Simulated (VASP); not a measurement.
Set up this calculation in VASP 6.6.1, as the native input.

- Task: relaxation of cell and atoms
- Functional: PBE
- Potentials or basis: VASP PAW PBE potentials, release 64 (Sb, Bi_d, Se)
- Cutoff: 600 eV
- k mesh: 6 × 6 × 2
- Occupations: gaussian, width 0.1 eV
- Spin: no spin polarisation
- Dipole correction: no
- Further INCAR settings: ALGO = Normal; EDIFF = 1e-07; IBRION = 2; EDIFFG = -0.04; NSW = 90; ISIF = 3

The structure of BiSb2Se lies in POSCAR:

```
BiSb2Se
1.0
    3.9573750100      0.0000000000      0.0000000000
   -1.9786875000      3.4271872900      0.0000000000
    0.0000000000      0.0000000000      8.8243717800
Sb Bi Se
2 1 1
Direct
    0.0000000000      0.0000000000      0.1785369600
    0.0000000000      0.0000000000      0.8214630400
    0.0000000000      0.0000000000      0.5000000000
    0.0000000000      0.0000000000      0.0000000000
```

The cell was generated, and may not be a known phase.

These files were run (other wordings do the same):

INCAR

```
PREC     = Accurate       # precision mode
ENCUT    = 600            # plane-wave cutoff, eV
EDIFF    = 1E-7           # SCF threshold, eV
ISMEAR   = 0              # smearing method
SIGMA    = 0.1            # smearing width, eV
LREAL    = F              # projectors in reciprocal space
LASPH    = T              # aspherical terms in the spheres
NELM     = 100            # most SCF steps
ALGO     = Normal         # electronic algorithm
ISIF     = 3              # what is computed and relaxed
LWAVE    = F              # write WAVECAR
LCHARG   = F              # write CHGCAR
GGA      = PE             # functional
IBRION   = 2              # ionic algorithm
NSW      = 90             # ionic steps
EDIFFG   = -0.04          # ionic threshold
```

KPOINTS

```
Automatic mesh
0
Gamma
  6 6 2
```

Potentials or basis: VASP PAW PBE potentials, release 64 (Sb, Bi_d, Se).

Launch:

```console
$ cat potpaw_PBE.64/Sb/POTCAR potpaw_PBE.64/Bi_d/POTCAR potpaw_PBE.64/Se/POTCAR > POTCAR
$ mpirun -np 1 vasp_std > vasp.out
```

Results of the run:

The relaxed volume is 28.70 Å³/atom and the relaxed cell is a = 3.336 Å, b = 3.336 Å, c = 11.914 Å, α = 90.00°, β = 90.00°, γ = 120.00°. The space group after relaxing (to 0.1 Å) is P6/mmm (No. 191), the pressure after relaxing is -0.1 GPa and the largest force after relaxing is 0.014 eV/Å.

Caveat: the highest band isn't always empty, so the run may have too few bands; a cell axis changed by over 15 % at a fixed basis, so the end point is rough.

It took 25 min on 1 thread of AMD EPYC 9R45 96-Core Processor (Zen 5), on a shared host, peak memory 0.28 GiB.

A second look at the settings:

The output of the VASP run above holds a warning:

```
Your highest band is occupied at some k-points! Unless you are
performing a calculation for an insulator or semiconductor, without
unoccupied bands, you have included TOO FEW BANDS!! Please increase
the parameter NBANDS in file INCAR to ensure that the highest band
is unoccupied at all k-points. It is always recommended to include
a few unoccupied bands to accelerate the convergence of
molecular-dynamics runs (even for insulators or semiconductors),
since the presence of unoccupied bands improves wavefunction
prediction and helps to suppress 'band-crossings'.
```

With 19 bands the highest one wasn't always empty. A run without an empty band can't tell whether further states should be occupied, and if they should, its results are off.

So the calculation was run again with this line in the INCAR, all else as before:

```
NBANDS = 27
```

The warning no longer appears.

|  | first run | second run |
| --- | --- | --- |
| relaxed volume per atom (Å³) | 28.70 | 28.69 |
| relaxed length of the first cell vector (Å) | 3.336 | 3.336 |
| relaxed length of the third cell vector (Å) | 11.914 | 11.913 |

Here the values hardly move, which could only be known by checking.

Both runs used VASP 6.6.1, the later one in a build with local bug fixes. The second took 28 min on one core of an Intel Xeon 6975P-C, on a shared host.
